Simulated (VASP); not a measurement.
Set up this calculation in VASP 6.6.1, as the native input.

* Task: single point
* Functional: PBE
* Potentials or basis: VASP PAW PBE potentials, release 64 (Y_sv, Mg_sv, C, N)
* Cutoff: 600 eV
* k mesh: 4 × 4 × 4
* Occupations: gaussian, width 0.1 eV
* Spin: no spin polarisation
* Dipole correction: no
* Further INCAR settings: ALGO = Normal; EDIFF = 1e-06; NBANDS = 40

The structure of YMgC4N4 lies in POSCAR:

```
YMgC4N4
1.0
    6.4866593896      0.0000000000      0.0000000000
    0.0000000000      6.4866593896      0.0000000000
    0.0000000000      0.0000000000      6.4866593896
Y Mg C N
1 1 4 4
Direct
    0.5000000000      0.5000000000      0.5000000000
    0.0000000000      0.0000000000      0.0000000000
    0.1933663601      0.1933663601      0.1933663601
    0.1933663601      0.8066336399      0.8066336399
    0.8066336399      0.1933663601      0.8066336399
    0.8066336399      0.8066336399      0.1933663601
    0.2982036947      0.2982036947      0.2982036947
    0.2982036947      0.7017963053      0.7017963053
    0.7017963053      0.2982036947      0.7017963053
    0.7017963053      0.7017963053      0.2982036947
```

One way to write it, as run:

INCAR

```
SYSTEM = YMgC4N4
PREC = Accurate
ENCUT = 600
EDIFF = 1E-6
ISMEAR = 0
SIGMA = 0.1
LREAL = .FALSE.
LASPH = .TRUE.
NELM = 120
ALGO = Normal
ISIF = 2
LWAVE = .FALSE.
LCHARG = .FALSE.
GGA = PE
NBANDS = 40
GGA_COMPAT = .FALSE.
```

KPOINTS

```
regular mesh
0
G
  4 4 4
  0 0 0
```

Potentials or basis: VASP PAW PBE potentials, release 64 (Y_sv, Mg_sv, C, N).

Run with:

```sh
$ cat potpaw_PBE.64/Y_sv/POTCAR potpaw_PBE.64/Mg_sv/POTCAR potpaw_PBE.64/C/POTCAR potpaw_PBE.64/N/POTCAR > POTCAR
$ mpirun -np 1 vasp_std > vasp.out
```

Results of the run:

- Pressure: 0.2 GPa
- Largest force: 0.344 eV/Å
- Band gap on the k mesh: zero (an odd number of electrons rules out a gap without spin polarisation)

Caveat: the cutoff is under 1.25 times the usual one of these potentials, so pressure, stress and relaxed cells hold a basis-set (Pulay) error.

Run time: 2.9 min on 1 thread of Intel(R) Xeon(R) Platinum 8259CL CPU @ 2.50GHz (Skylake/Cascade Lake), on a shared host, peak memory 0.49 GiB.

Follow-up:

A setting needs another look in the VASP run above. ENCUT = 600 eV leaves little margin over the default cutoff (ENMAX) of the Mg_sv potential. An incomplete basis shows most in the stress, where it acts as a false pressure (Pulay stress), and so also in a relaxed cell. The usual choice for stresses is about 1.3 times the largest ENMAX.

The run was repeated with this line in the INCAR, and nothing else changed:

```
ENCUT = 650
```

|  | first run | second run |
| --- | --- | --- |
| pressure (GPa) | 0.25 | 0.21 |
| largest force on an atom (eV/Å) | 0.344 | 0.341 |

Here the changes are small in absolute terms, which could only be known by checking.

Both runs used VASP 6.6.1, the later one in a build with local bug fixes that don't change this comparison. The second took 165 s on one core of an Intel Xeon 6975P-C, on a shared host.
